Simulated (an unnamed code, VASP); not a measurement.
# Li4H3F (random rock-salt alloy of LiF and LiH): VASP beside the unnamed code, part 3 of 3

One calculation is typed for both programs; each brings its own data sets. How far apart do they land? Of the first pair: The structure shown is the start of the unnamed-code relaxation below; VASP solves that cell, so the two are compared at the walk's first step.

VASP 6.6.1 and the unnamed code.

So far. Step 3 (VASP: single point, PBE, start cell, pair 1): The run ends at a pressure of -0.85 GPa, with forces up to 0.21 eV/Å.

## Step 6: VASP: single point, PBE, relaxed cell, pair 2

Level of this step: PBE; plane waves and PAW (Li_sv, H, F) (VASP).

The same cell, functional and mesh now go to VASP, with its own data sets.

Contents of INCAR:

```
SYSTEM = Li4H3F
PREC = Accurate
ENCUT = 750
EDIFF = 1E-06
NELM = 120
ISMEAR = 0
SIGMA = 0.01
LREAL = Auto
ALGO = Normal
GGA = PE
NBANDS = 136
LORBIT = 11
LWAVE = .FALSE.
LCHARG = .FALSE.
ISIF = 2
LASPH = .TRUE.
GGA_COMPAT = .FALSE.
EFERMI = MIDGAP
NCORE = 2
```

Contents of POSCAR:

```
Li4H3F
1.0
    8.1163540000      0.0000510000      0.0003840000
    0.0000510000      8.0832470000     -0.0020820000
    0.0003840000     -0.0020820000      8.1305130000
Li H F
32 24 8
Direct
    0.0003000000      0.9997500000      0.9994600000
    0.9998400000      0.2489900000      0.2500300000
    0.2499900000      0.9995900000      0.2489600000
    0.2496800000      0.2499700000      0.9998300000
    0.9994700000      0.9997200000      0.4997500000
    0.9989000000      0.2492400000      0.7487700000
    0.2502500000      0.0001400000      0.7500400000
    0.2489800000      0.2495900000      0.4986100000
    0.9993600000      0.4999300000      0.9992800000
    0.9996100000      0.7503700000      0.2503600000
    0.2497000000      0.5001500000      0.2497500000
    0.2494900000      0.7495000000      0.9993100000
    0.9977900000      0.5000300000      0.4996900000
    0.9999600000      0.7508900000      0.7490700000
    0.2501600000      0.4997500000      0.7491200000
    0.2499100000      0.7503100000      0.5000300000
    0.4990400000      0.9994200000      0.9994700000
    0.4992700000      0.2494300000      0.2480500000
    0.7493300000      0.9996400000      0.2489900000
    0.7494700000      0.2494000000      0.0006400000
    0.4992400000      0.0006000000      0.4997800000
    0.4995800000      0.2497400000      0.7506000000
    0.7483700000      0.9997200000      0.7501600000
    0.7497400000      0.2508000000      0.4981900000
    0.4993800000      0.5003400000      0.9995400000
    0.4995300000      0.7502300000      0.2495100000
    0.7490200000      0.5004900000      0.2489600000
    0.7493900000      0.7503400000      0.9986600000
    0.5002900000      0.4994400000      0.4995400000
    0.4993400000      0.7502900000      0.7494400000
    0.7486200000      0.5000700000      0.7503400000
    0.7493500000      0.7495300000      0.5002800000
    0.2497000000      0.9995800000      0.9995300000
    0.9997800000      0.9993400000      0.2484600000
    0.9994700000      0.2496600000      0.9967400000
    0.2516100000      0.9998000000      0.4992800000
    0.2485100000      0.2496000000      0.7481700000
    0.9997700000      0.9998100000      0.7513200000
    0.2495800000      0.4999200000      0.9993300000
    0.2495800000      0.7497300000      0.2503500000
    0.9988000000      0.5003100000      0.2492800000
    0.9998000000      0.7500100000      0.0015400000
    0.2514800000      0.4997100000      0.4995200000
    0.9986600000      0.4997200000      0.7502500000
    0.7489800000      0.9994600000      0.9995200000
    0.4992100000      0.9985800000      0.2492800000
    0.7474000000      0.0001300000      0.4994200000
    0.7501800000      0.2492400000      0.7493900000
    0.4991200000      0.0009500000      0.7502800000
    0.4993300000      0.2496500000      0.5017100000
    0.7495500000      0.5001400000      0.9993400000
    0.7497400000      0.7505100000      0.2498500000
    0.5001800000      0.5006500000      0.2489500000
    0.4992000000      0.7497100000      0.0022700000
    0.5002900000      0.4983900000      0.7504900000
    0.4994500000      0.7497800000      0.4982900000
    0.2493000000      0.2495300000      0.2490400000
    0.9994500000      0.2484600000      0.4995700000
    0.2508800000      0.7500000000      0.7499600000
    0.9998500000      0.7511800000      0.5001100000
    0.7492600000      0.2489600000      0.2485500000
    0.4989200000      0.2494000000      0.9992900000
    0.7491600000      0.4999700000      0.4993100000
    0.7480400000      0.7509200000      0.7504100000
```

Contents of KPOINTS:

```
Automatic mesh
0
Gamma
1 1 1
0 0 0
```

The projector-augmented-wave data sets are Li_sv, H and F (PBE family, release 64).

The run is started by

```bash
> mpirun -np 8 vasp_gam
```

Numbers of over 12 decimals in the logs are rounded to 6 here.

What it wrote:

```text
[... set-up lines as in an earlier step ...]
 entering main loop
       N       E                     dE             d eps       ncg     rms          rms(c)
DAV:   1     0.223994005682E+04    0.22399E+04   -0.10307E+05   272   0.188E+03
DAV:   2     0.117761341731E+03   -0.21222E+04   -0.19003E+04   328   0.504E+02
DAV:   3    -0.178441348672E+03   -0.29620E+03   -0.29218E+03   376   0.155E+02
DAV:   4    -0.227929390361E+03   -0.49488E+02   -0.48943E+02   472   0.521E+01
[...]
DAV:  14    -0.222490341888E+03    0.62856E-05   -0.52830E-05   384   0.200E-02    0.492E-03
DAV:  15    -0.222490342924E+03   -0.10361E-05   -0.60154E-06   320   0.761E-03    0.295E-03
DAV:  16    -0.222490343702E+03   -0.77827E-06   -0.50545E-07   168   0.393E-03
   1 F= -.22249034E+03 E0= -.22249034E+03  d E =0.000000E+00
```

From OUTCAR (step 6):

```text
  Total       -1.1787772     -1.2809435     -1.0655038      0.0204028     -0.0651864      0.0172461
  in kB       -3.5406056     -3.8474750     -3.2003746      0.0612823     -0.1957956      0.0518008
  external PRESSURE =      -3.5294851 kB  Pullay stress =       0.0000000 kB

 POSITION                                       TOTAL-FORCE (eV/Angst)
 -----------------------------------------------------------------------------------
      0.00287      8.07915      8.12404         0.009110     -0.000069     -0.007034
      8.11516      2.01218      2.03274        -0.005388     -0.021612      0.001946
      2.02915      8.07943      2.02219         0.008871     -0.010951     -0.015676
      2.02689      2.01850      8.12871        -0.014933     -0.005081      0.000106
      8.11230      8.07999      4.06153        -0.010148     -0.000278     -0.000138
      8.10773      2.01316      6.08775         0.000086     -0.015332     -0.001488
      2.03141     -0.00042      6.09831         0.020534      0.005206      0.002436
      2.02101      2.01647      4.05353         0.003012     -0.001683     -0.006693
      8.11157      4.03903      8.12400        -0.011054     -0.001472     -0.009735
      8.11332      6.06496      2.03438        -0.010786      0.014691      0.004237
      2.02678      4.04233      2.02965         0.001579      0.003913     -0.008871
      2.02537      6.05633      8.12344        -0.013456     -0.001128     -0.008891
      8.09863      4.04088      4.06208        -0.003008     -0.000500     -0.000698
      8.11636      6.06812      6.08914         0.004426      0.017454     -0.008690
[...]
-----------------------------------------------------------------------------------
    total drift:                               -0.276561     -0.022286     -0.198372

  FREE ENERGIE OF THE ION-ELECTRON SYSTEM (eV)
  ---------------------------------------------------
  free  energy   TOTEN  =      -222.4903437022 eV

  energy  without entropy=     -222.4903437022  energy(sigma->0) =     -222.49034370

[... 1 part as in an earlier step ...]

[... 2 further parts left out ...]
[key lines of the parts left out:]
E-fermi :   2.6039
```

The run ends at a pressure of -0.35 GPa, with forces up to 0.029 eV/Å.

## Step 7: Differences

What differs besides the data sets and the points named for the pairs above, as far as they apply: the cutoff is 420 eV in the unnamed code and 750 eV in VASP (PREC = Accurate, projectors in real space). Total energies have different zeros and are not compared.

Both answers:

```
              quantity  unnamed  VASP  difference
        pressure (GPa)   -0.01  -0.35       +0.34
gap on the k mesh (eV)   4.103  4.099      +0.004
```

At this near-relaxed geometry the largest component of a force difference is 20 meV/Å. A gap on the mesh is an upper bound, since the band edges may lie between its points.

## Step 8: Summary of results

```
r.m.s. force difference (single point, PBE, start cell, pair 1)           : 1.9 meV/Å
difference in gap on the k mesh (single point, PBE, relaxed cell, pair 2) : 0.0042 eV
r.m.s. force difference (single point, PBE, relaxed cell, pair 2)         : 6.7 meV/Å
```

In words: The r.m.s. force difference is 6.7 meV/Å (single point, PBE, relaxed cell, pair 2), within the 12 meV/Å picked in this series as the mark of a large difference. Such differences can come from data sets, numerical settings and the points named under the comparisons, not from the functional's error against experiment.

## Correction: projectors in real space

The input of VASP's single point in step 6 has LREAL = Auto at a cutoff of 750 eV. Projectors in real space are an approximation, made from tables in the data sets that end at a certain wave vector.

The rerun applies the projectors in reciprocal space. Changes to INCAR:

```diff
-LREAL = Auto
+LREAL = .FALSE.
```

Started by `mpirun -np 8 vasp_gam`, it ends with:

```text
DAV:  14    -0.222498589362E+03    0.62721E-05   -0.52809E-05   384   0.200E-02    0.492E-03
DAV:  15    -0.222498590401E+03   -0.10397E-05   -0.60006E-06   320   0.759E-03    0.295E-03
DAV:  16    -0.222498591179E+03   -0.77757E-06   -0.50334E-07   168   0.392E-03
   1 F= -.22249859E+03 E0= -.22249859E+03  d E =0.000000E+00
```

The runs side by side:

| run | LREAL | energy (eV) | gap (eV) | pressure (GPa) | largest force (eV/Å) |
| --- | --- | --- | --- | --- | --- |
| first run | Auto | -222.4903 | 4.099 | -0.35 | 0.029 |
| rerun | off | -222.4986 | 4.099 | -0.32 | 0.021 |

The first run was on 8 MPI ranks of AMD EPYC 7R43 (Zen 3), shared host. The rerun used another build of VASP 6.6.1, on 8 MPI ranks of AMD EPYC (Zen 5) in a virtual machine, shared host.

Single force components change by up to 0.020 eV/Å. These values supersede the first ones. Other numbers and conclusions above still rest on the first settings, and may be off too.

Beside the unnamed code, whose run is unchanged (differences are the unnamed code less VASP):

| quantity | unnamed code | VASP, first | VASP, rerun | difference, first | difference, rerun |
| --- | --- | --- | --- | --- | --- |
| gap (eV) | 4.103 | 4.099 | 4.099 | +0.004 | +0.004 |

The r.m.s. difference from the unnamed code's forces goes from 6.7 to 1.3 meV/Å.

[Lines on the potential files, build, host, timing and source positions are cut from VASP's logs without a mark.]

[Logs are printed without paths, hosts, clocks, repeated set-up lines and the standing remarks that a program may print on its own settings, such as how far it seeks lower states.]

[Hosts, paths, dates, database ids (printed as entryN), source tags and the programs' standing remarks are cut or masked in the printed files.]
